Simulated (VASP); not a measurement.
# Ti(0001) over its thickness, part 2 of 8

Aim: follow surface energy, work function and relaxation of Ti(0001) with the number of layers.

VASP 6.6.1; PBE; plane waves and PAW (Ti).

So far. Step 3 (The bulk reference, job self-consistent run, k-mesh …): The run ends at a pressure of -0.07 GPa.

## Step 4: Relaxing the slab, layers 4

System of this step: Ti(0001). The cell holds 4 atoms: 4 Ti. Its edges and angles: a = 2.925 Å, b = 2.925 Å, c = 21.937 Å, α = 90.0°, β = 90.0°, γ = 60.0°. It derives from Ti. 4 layers of hcp Ti, cut at this functional's lattice. Vacuum lies along c.

All atoms relax at the fixed cell.

Input file INCAR:

```
SYSTEM = Ti
PREC = Normal
ENCUT = 320
EDIFF = 1E-06
NELM = 120
ISMEAR = 1
SIGMA = 0.15
LREAL = .FALSE.
ALGO = Fast
GGA = PE
NBANDS = 14
LASPH = .TRUE.
LORBIT = 11
LWAVE = .FALSE.
LCHARG = .FALSE.
KPAR = 4
IBRION = 2
NSW = 50
ISIF = 2
EDIFFG = -0.01
POTIM = 0.4
MAXMIX = 40
```

Input file POSCAR:

```
Ti
1.0
    2.9247316052      0.0000000000      0.0000000000
    1.4623658026      2.5328918694      0.0000000000
    0.0000000000      0.0000000000     21.9367684534
Ti
4
Direct
    0.6666666700      0.6666666700      0.3418917400
    0.0000000000      0.0000000000      0.4472972500
    0.6666666700      0.6666666700      0.5527027500
    0.0000000000      0.0000000000      0.6581082600
```

Input file KPOINTS:

```
Automatic mesh
0
Gamma
15 15 1
0 0 0
```

PAW data sets: Ti (PBE family, release 64).

Run with:

```sh
> mpirun -np 4 vasp_std
```

The log of the run:

```text
[banner, memory and clock lines left out]
running    4 mpi-ranks, on    1 nodes
 distrk:  each k-point on    1 cores,    4 groups
 distr:  one band on    1 cores,    1 groups

 POSCAR found type information on POSCAR Ti
 POSCAR found :  1 types and       4 ions
 LDA part: xc-table for (Slater+PW92), standard interpolation
 POSCAR, INCAR and KPOINTS ok, starting setup
 FFT: planning ... GRIDC
 FFT: planning ... GRID_SOFT
 FFT: planning ... GRID
 WAVECAR not read
 entering main loop
       N       E                     dE             d eps       ncg     rms          rms(c)
DAV:   1     0.487922651177E+02    0.48792E+02   -0.38288E+03   756   0.592E+02
DAV:   2    -0.285867449182E+02   -0.77379E+02   -0.70873E+02   836   0.157E+02
DAV:   3    -0.348504283007E+02   -0.62637E+01   -0.57060E+01  1190   0.448E+01
DAV:   4    -0.350839978478E+02   -0.23357E+00   -0.22484E+00  1066   0.996E+00
DAV:   5    -0.350923806988E+02   -0.83829E-02   -0.83665E-02  1172   0.153E+00    0.216E+01
RMM:   6    -0.496765639796E+02   -0.14584E+02   -0.64106E+01   907   0.565E+01    0.183E+01
RMM:   7    -0.322720952267E+02    0.17404E+02   -0.31212E+01   771   0.474E+01    0.109E+01
RMM:   8    -0.295998726814E+02    0.26722E+01   -0.47633E+00   785   0.181E+01    0.538E+00
RMM:   9    -0.293544400742E+02    0.24543E+00   -0.16242E+00   879   0.516E+00    0.356E+00
RMM:  10    -0.291581649484E+02    0.19628E+00   -0.30247E-01   815   0.322E+00    0.166E+00
RMM:  11    -0.291213928778E+02    0.36772E-01   -0.26457E-01   826   0.296E+00    0.511E-01
RMM:  12    -0.291162440139E+02    0.51489E-02   -0.59833E-02   862   0.129E+00    0.243E-01
RMM:  13    -0.291175200355E+02   -0.12760E-02   -0.14137E-02   853   0.753E-01    0.225E-01
RMM:  14    -0.291173486104E+02    0.17143E-03   -0.53414E-03   858   0.432E-01    0.586E-02
RMM:  15    -0.291174918631E+02   -0.14325E-03   -0.17947E-03   958   0.154E-01    0.367E-02
RMM:  16    -0.291176685484E+02   -0.17669E-03   -0.76943E-04   843   0.161E-01    0.765E-02
RMM:  17    -0.291175154095E+02    0.15314E-03   -0.30481E-04   770   0.140E-01    0.195E-02
RMM:  18    -0.291175454304E+02   -0.30021E-04   -0.11585E-04   934   0.402E-02    0.178E-02
RMM:  19    -0.291175696848E+02   -0.24254E-04   -0.23098E-05   778   0.279E-02    0.592E-03
RMM:  20    -0.291175926012E+02   -0.22916E-04   -0.11881E-05   808   0.139E-02    0.539E-03
RMM:  21    -0.291176228502E+02   -0.30249E-04   -0.49217E-06   647   0.130E-02    0.491E-03
RMM:  22    -0.291176389608E+02   -0.16111E-04   -0.27452E-06   555   0.110E-02    0.282E-03
RMM:  23    -0.291176511657E+02   -0.12205E-04   -0.13683E-06   544   0.515E-03    0.360E-03
RMM:  24    -0.291176519967E+02   -0.83096E-06   -0.32865E-07   506   0.445E-03
   1 F= -.29117652E+02 E0= -.29116674E+02  d E =-.291177E+02
 curvature:   0.00 expect dE= 0.000E+00 dE for cont linesearch  0.000E+00
 trial: gam= 0.00000 g(F)=  0.660E-01 g(S)=  0.000E+00 ort = 0.000E+00 (trialstep = 0.100E+01)
 search vector abs. value=  0.660E-01
 bond charge predicted
       N       E                     dE             d eps       ncg     rms          rms(c)
DAV:   1    -0.291824630979E+02   -0.64812E-01   -0.21691E+00   816   0.815E+00    0.612E-01
RMM:   2    -0.292117773867E+02   -0.29314E-01   -0.71336E-02   775   0.169E+00    0.130E+00
RMM:   3    -0.291790210092E+02    0.32756E-01   -0.33649E-02   764   0.175E+00    0.416E-01
RMM:   4    -0.291760625065E+02    0.29585E-02   -0.16662E-02   835   0.534E-01    0.138E-01
RMM:   5    -0.291761035113E+02   -0.41005E-04   -0.26873E-03   787   0.340E-01    0.934E-02
RMM:   6    -0.291761580806E+02   -0.54569E-04   -0.27824E-03   889   0.213E-01    0.236E-02
RMM:   7    -0.291761763166E+02   -0.18236E-04   -0.33269E-04   868   0.939E-02    0.199E-02
RMM:   8    -0.291761880495E+02   -0.11733E-04   -0.14951E-04   844   0.781E-02    0.212E-02
RMM:   9    -0.291761804991E+02    0.75504E-05   -0.29069E-05   816   0.323E-02    0.911E-03
RMM:  10    -0.291761826382E+02   -0.21391E-05   -0.82172E-06   777   0.158E-02    0.160E-03
RMM:  11    -0.291761837660E+02   -0.11278E-05   -0.23214E-06   576   0.645E-03    0.146E-03
RMM:  12    -0.291761838110E+02   -0.45048E-07   -0.50404E-07   498   0.369E-03
   2 F= -.29176184E+02 E0= -.29175254E+02  d E =-.585318E-01
[... from here on, the cycles between the ionic steps are left out ...]
   3 F= -.29238944E+02 E0= -.29237886E+02  d E =-.121292E+00
   4 F= -.29239015E+02 E0= -.29238001E+02  d E =-.121363E+00
   5 F= -.29240644E+02 E0= -.29239630E+02  d E =-.162924E-02
   6 F= -.29244289E+02 E0= -.29243253E+02  d E =-.527403E-02
   7 F= -.29245744E+02 E0= -.29244653E+02  d E =-.672960E-02
   8 F= -.29246147E+02 E0= -.29245076E+02  d E =-.713255E-02
   9 F= -.29246302E+02 E0= -.29245385E+02  d E =-.155116E-03
 trial-energy change:   -0.000155  1 .order   -0.000172   -0.000744    0.000400
 step:   2.2161(harm=  2.2884)  dis= 0.00467  next Energy=   -29.246377 (dE=-0.230E-03)
 bond charge predicted
       N       E                     dE             d eps       ncg     rms          rms(c)
DAV:   1    -0.292464572408E+02   -0.15481E-03   -0.13015E-02   768   0.630E-01    0.627E-02
RMM:   2    -0.292463728951E+02    0.84346E-04   -0.16034E-04   769   0.104E-01    0.497E-03
RMM:   3    -0.292463771553E+02   -0.42602E-05   -0.39935E-05   830   0.266E-02    0.129E-03
RMM:   4    -0.292463780634E+02   -0.90810E-06   -0.76420E-06   743   0.132E-02
  10 F= -.29246378E+02 E0= -.29245404E+02  d E =-.230712E-03
 curvature:  -1.28 expect dE=-0.467E-06 dE for cont linesearch -0.423E-06
 trial: gam=-0.03997 g(F)=  0.366E-06 g(S)=  0.000E+00 ort = 0.885E-05 (trialstep = 0.326E+01)
 search vector abs. value=  0.362E-07
 reached required accuracy - stopping structural energy minimisation
```

It took 54 s on 4 MPI ranks of Intel Xeon Platinum 8259CL at 2.50GHz (Skylake/Cascade Lake), shared host; peak memory 0.69 GiB; 3.5 min of CPU time.

Parts of OUTCAR (step 4):

```text
  LATTYP: Found a hexagonal cell.
 ALAT       =     2.9247316052
 C/A-ratio  =     7.5004381305

 Subroutine GETGRP returns: Found 12 space group operations
 (whereof  6 operations were pure point group operations)

The static configuration has the point symmetry C_3v.
 The point group associated with its full space group is D_3d.

 Found     27 irreducible k-points:

   k-points           NKPTS =     27   k-points in BZ     NKDIM =     27   number of bands    NBANDS=     14

   dimension x,y,z NGX =    14 NGY =   14 NGZ =   96
   dimension x,y,z NGXF=    28 NGYF=   28 NGZF=  192

   ENCUT  =  320.0 eV  23.52 Ry    4.85 a.u.   4.27  4.27 32.00*2*pi/ulx,y,z

   NELECT =      16.0000    total number of electrons

 E-fermi :  -1.0968

 k-point     1 :       0.0000    0.0000    0.0000
  band No.  band energies     occupation
    ...
      2      -5.8897      2.00000
      3      -4.6427      2.00000
      4      -3.9323      2.00000
      5      -1.4592      2.00334
      6      -1.1313      1.37777
      7      -0.6530     -0.00023
      8      -0.5271     -0.00000
      9      -0.5271     -0.00000
     10      -0.4592     -0.00000
     11      -0.4592     -0.00000
    ...

 k-point     2 :       0.0667   -0.0000    0.0000
  band No.  band energies     occupation
    ...
      2      -5.7698      2.00000
      3      -4.5296      2.00000
      4      -3.8259      2.00000
      5      -1.5081      2.00073
      6      -1.1559      1.61294
      7      -0.8152     -0.02327
      8      -0.6188     -0.00006
      9      -0.4631     -0.00000
     10      -0.4607     -0.00000
     11      -0.3832     -0.00000
    ...

  Total       -0.2924423     -0.2924423     -0.0020656      0.0000000      0.0000000      0.0000000
  in kB       -2.8832049     -2.8832049     -0.0203649      0.0000000      0.0000000      0.0000000
  external PRESSURE =      -1.9289249 kB  Pullay stress =       0.0000000 kB

  energy-cutoff  :      320.00
  volume of cell :      162.51
      direct lattice vectors                 reciprocal lattice vectors
     2.924731605  0.000000000  0.000000000     0.341911715 -0.197402821  0.000000000
     1.462365803  2.532891869  0.000000000     0.000000000  0.394805642  0.000000000
     0.000000000  0.000000000 21.936768453     0.000000000  0.000000000  0.045585566

 POSITION                                       TOTAL-FORCE (eV/Angst)
 -----------------------------------------------------------------------------------
      2.92473      1.68859      7.61839         0.000000      0.000000     -0.001000
      0.00000      0.00000      9.74991         0.000000      0.000000      0.001934
      2.92473      1.68859     12.18686        -0.000000     -0.000000     -0.001934
      0.00000      0.00000     14.31838        -0.000000     -0.000000      0.001000
 -----------------------------------------------------------------------------------
    total drift:                                0.000000      0.000000     -0.000009

  FREE ENERGIE OF THE ION-ELECTRON SYSTEM (eV)
  ---------------------------------------------------
  free  energy   TOTEN  =       -29.2463780634 eV

  energy  without entropy=      -29.2434557170  energy(sigma->0) =      -29.24540395

 total charge
# of ion       s       p       d       tot
------------------------------------------
    1        0.567   0.454   2.389   3.410
    2        0.562   0.619   2.405   3.586
    3        0.562   0.619   2.405   3.586
    4        0.567   0.454   2.389   3.410
--------------------------------------------------
tot          2.259   2.145   9.587  13.991

[... 1 part as in an earlier step ...]

[... 7 further parts left out ...]
```

The run keeps the 12 symmetry operations of its start, so it cannot find a distortion of lower symmetry.

Relaxation path:

| step | energy less that of the first step (eV) | largest force (eV/Å) |
| --- | --- | --- |
| 1 | 0.0000 | 0.7439 |
| 2 | -0.0585 | 0.5369 |
| 3 | -0.1213 | 0.0973 |
| 4 | -0.1214 | 0.1038 |
| 5 | -0.1230 | 0.0888 |
| 6 | -0.1266 | 0.0575 |
| 7 | -0.1281 | 0.0560 |
| 8 | -0.1285 | 0.0461 |
| 9 | -0.1287 | 0.0248 |
| 10 | -0.1287 | 0.0019 |

The atoms that moved most (Å):

| atom | dx | dy | dz | length |
| --- | --- | --- | --- | --- |
| Ti1 | 0.000 | 0.000 | 0.118 | 0.118 |
| Ti4 | 0.000 | 0.000 | -0.118 | 0.118 |
| Ti2 | 0.000 | 0.000 | -0.062 | 0.062 |
| Ti3 | 0.000 | 0.000 | 0.062 | 0.062 |

The relaxed structure:

```xyz
4
Lattice="2.9247 0.0000 0.0000 1.4624 2.5329 0.0000 0.0000 0.0000 21.9368" Properties=species:S:1:pos:R:3
Ti    2.9247    1.6886    7.6184
Ti    0.0000    0.0000    9.7499
Ti    2.9247    1.6886   12.1869
Ti    0.0000    0.0000   14.3184
```

Numbers from this step:

```
electronic cycles       : 88
electrons               : 16
free energy (TOTEN)     : -29.25 eV
energy at zero smearing : -29.25 eV
Fermi energy            : -1.097 eV
```

The run ended after 10 ionic steps, 0.129 eV below its first step, once the forces on the free atoms met EDIFFG = -0.01.

## Step 5: The vacuum level, layers 4

A static run writes the electrostatic potential without exchange and correlation (LVHAR), which is flat in the vacuum and gives the level to count from. The dipole correction cancels the field that unlike faces would set up across the vacuum.

Changes to INCAR since step 4:

```diff
@@ -16,7 +16,6 @@
 KPAR = 4
-IBRION = 2
-NSW = 50
-ISIF = 2
-EDIFFG = -0.01
-POTIM = 0.4
-MAXMIX = 40
+IDIPOL = 3
+LDIPOL = .TRUE.
+DIPOL = 0.5 0.5 0.5
+LVHAR = .TRUE.
+LVACPOTAV = .TRUE.
```

Input file POSCAR:

```
Ti
1.0
    2.9247316052      0.0000000000      0.0000000000
    1.4623658026      2.5328918694      0.0000000000
    0.0000000000      0.0000000000     21.9367684534
Ti
4
Direct
    0.6666666700      0.6666666700      0.3472884588
    0.0000000000      0.0000000000      0.4444550323
    0.6666666700      0.6666666700      0.5555449677
    0.0000000000      0.0000000000      0.6527115412
```

KPOINTS is that of step 4.

Run with:

```sh
> mpirun -np 4 vasp_std
```

The log of the run:

```text
[... set-up lines as in an earlier step ...]
 entering main loop
       N       E                     dE             d eps       ncg     rms          rms(c)
DAV:   1     0.510813053187E+02    0.51081E+02   -0.38547E+03   756   0.593E+02
DAV:   2    -0.280253899753E+02   -0.79107E+02   -0.72407E+02   816   0.158E+02
DAV:   3    -0.346091267490E+02   -0.65837E+01   -0.60495E+01  1206   0.454E+01
DAV:   4    -0.348406189968E+02   -0.23149E+00   -0.22734E+00  1012   0.101E+01
DAV:   5    -0.348479407123E+02   -0.73217E-02   -0.73064E-02  1182   0.140E+00    0.224E+01
RMM:   6    -0.475739235519E+02   -0.12726E+02   -0.73823E+01  1178   0.526E+01    0.192E+01
RMM:   7    -0.338640098179E+02    0.13710E+02   -0.55009E+01   918   0.543E+01    0.118E+01
RMM:   8    -0.294040636618E+02    0.44599E+01   -0.59409E+00   866   0.212E+01    0.512E+00
RMM:   9    -0.293070254394E+02    0.97038E-01   -0.19986E+00  1012   0.749E+00    0.240E+00
RMM:  10    -0.293130756605E+02   -0.60502E-02   -0.74522E-01   939   0.529E+00    0.213E+00
RMM:  11    -0.292477244466E+02    0.65351E-01   -0.25995E-01   893   0.365E+00    0.616E-01
RMM:  12    -0.292462690236E+02    0.14554E-02   -0.10634E-01   953   0.183E+00    0.500E-01
RMM:  13    -0.292447766521E+02    0.14924E-02   -0.25288E-02   903   0.130E+00    0.164E-01
RMM:  14    -0.292461609900E+02   -0.13843E-02   -0.11268E-02  1105   0.425E-01    0.139E-01
RMM:  15    -0.292462998809E+02   -0.13889E-03   -0.26713E-03   913   0.389E-01    0.945E-02
RMM:  16    -0.292463429046E+02   -0.43024E-04   -0.10022E-03  1094   0.144E-01    0.786E-02
RMM:  17    -0.292462955009E+02    0.47404E-04   -0.66482E-04   907   0.208E-01    0.415E-02
RMM:  18    -0.292463016701E+02   -0.61692E-05   -0.19948E-04   880   0.972E-02    0.448E-02
RMM:  19    -0.292462801258E+02    0.21544E-04   -0.13306E-04   849   0.109E-01    0.497E-03
RMM:  20    -0.292462978909E+02   -0.17765E-04   -0.32760E-05   987   0.228E-02    0.820E-03
RMM:  21    -0.292463407129E+02   -0.42822E-04   -0.21923E-05   914   0.331E-02    0.824E-03
RMM:  22    -0.292463497013E+02   -0.89884E-05   -0.42646E-06   826   0.109E-02    0.431E-03
RMM:  23    -0.292463685255E+02   -0.18824E-04   -0.31180E-06   708   0.927E-03    0.210E-03
RMM:  24    -0.292463748765E+02   -0.63510E-05   -0.83968E-07   538   0.464E-03    0.907E-04
RMM:  25    -0.292463774284E+02   -0.25519E-05   -0.64761E-07   502   0.497E-03    0.179E-03
RMM:  26    -0.292463780304E+02   -0.60204E-06   -0.30536E-07   488   0.497E-03
 -----------------------------------------------------------------------------
|                                                                             |
|           W    W    AA    RRRRR   N    N  II  N    N   GGGG   !!!           |
|           W    W   A  A   R    R  NN   N  II  NN   N  G    G  !!!           |
|           W    W  A    A  R    R  N N  N  II  N N  N  G       !!!           |
|           W WW W  AAAAAA  RRRRR   N  N N  II  N  N N  G  GGG   !            |
|           WW  WW  A    A  R   R   N   NN  II  N   NN  G    G                |
|           W    W  A    A  R    R  N    N  II  N    N   GGGG   !!!           |
|                                                                             |
|     Did not find any points to average over, which means that no vacuum     |
|     field-free region was found. Please increase the size of  your cell     |
|     in the dimension of the dipole correction to obtain accurate            |
|     workfunction values.                                                    |
|                                                                             |
 -----------------------------------------------------------------------------

   1 F= -.29246378E+02 E0= -.29245402E+02  d E =-.292925E-02
```

It took 15 s on 4 MPI ranks; peak memory 0.62 GiB.

Parts of OUTCAR (step 5):

```text
   NELECT =      16.0000    total number of electrons

 dipolmoment           0.000000      0.000000     -0.000000 electrons x Angstroem

 E-fermi :  -1.0971

 k-point     1 :       0.0000    0.0000    0.0000
  band No.  band energies     occupation
    ...
      2      -5.8900      2.00000
      3      -4.6430      2.00000
      4      -3.9325      2.00000
      5      -1.4595      2.00334
      6      -1.1316      1.37742
      7      -0.6532     -0.00023
      8      -0.5275     -0.00000
      9      -0.5274     -0.00000
     10      -0.4594     -0.00000
     11      -0.4594     -0.00000
    ...

  Total       -0.2914222     -0.2914222     -0.0009404      0.0000000      0.0000000     -0.0000000
  in kB       -2.8731477     -2.8731477     -0.0092711      0.0000000      0.0000000     -0.0000000
  external PRESSURE =      -1.9185222 kB  Pullay stress =       0.0000000 kB

 POSITION                                       TOTAL-FORCE (eV/Angst)
 -----------------------------------------------------------------------------------
      2.92473      1.68859      7.61839         0.000000     -0.000000     -0.001128
      0.00000      0.00000      9.74991        -0.000000     -0.000000      0.000701
      2.92473      1.68859     12.18686         0.000000      0.000000     -0.000701
      0.00000      0.00000     14.31838         0.000000      0.000000      0.001128
 -----------------------------------------------------------------------------------
    total drift:                                0.000000      0.000000     -0.000015

  FREE ENERGIE OF THE ION-ELECTRON SYSTEM (eV)
  ---------------------------------------------------
  free  energy   TOTEN  =       -29.2463780304 eV

  energy  without entropy=      -29.2434487777  energy(sigma->0) =      -29.24540161

 vacuum level on the upper side and lower side of the slab         3.333         3.333

[... 8 parts as in an earlier step ...]

[... 9 further parts left out ...]
```

This step gave:

```
electronic cycles                          : 26
dipole moment                              : 0, 0, 0 e·Å
vacuum levels                              : 3.333, 3.333 eV
work functions of the upper and lower face : 4.430, 4.430 eV
```

The planar average of the electrostatic potential oscillates, so the rows of the table below give means over windows of 1 Å about each position, cut where the curve ends. Its maxima inside the range that stand out by 2 % of the span (Å: eV): 8.7: -1.63, 11.0: 0.106, 13.3: -1.63. Its minima: 7.5: -5.49, 9.7: -5.30, 12.2: -5.30, 14.4: -5.49.

Zero at the Fermi level. Planar average of the electrostatic potential against height; means over each step:

| height (Å) | planar average of the electrostatic potential (eV) |
| --- | --- |
| 0 | 4.43 |
| 1 | 4.43 |
| 2 | 4.43 |
| 3 | 4.43 |
| 4 | 4.41 |
| 5 | 4.23 |
| 6 | 2.68 |
| 7 | -3.17 |
| 8 | -4.11 |
| 9 | -2.76 |
| 10 | -4.38 |
| 11 | -0.881 |
| 12 | -4.52 |
| 13 | -2.60 |
| 14 | -4.32 |
| 15 | -2.78 |
| 16 | 2.88 |
| 17 | 4.25 |
| 18 | 4.41 |
| 19 | 4.43 |
| 20 | 4.43 |
| 21 | 4.43 |

Only the dipole across the slab is computed (IDIPOL = 3); zeros along the plane are no results.

The vacuum level lies 4.43 eV above the Fermi level at the upper face; both faces agree, as the slab has next to no dipole.

The program found no field-free point at its default tolerance, but its printed level agrees with the flat part of the planar average.

[end of part 2 of 8]

[Lines on the potential files, build, host, timing and source positions are cut from VASP's logs without a mark.]

[Logs are printed without paths, hosts, clocks, repeated set-up lines and the standing remarks that a program may print on its own settings, such as how far it seeks lower states.]

[Hosts, paths, dates, database ids (printed as entryN), source tags and the programs' standing remarks are cut or masked in the printed files.]

[Runs that stopped without an error message from VASP are left out.]

[In band tables of VASP the shares of atoms and orbitals are scaled to a sum of 1 inside the atoms' spheres.]
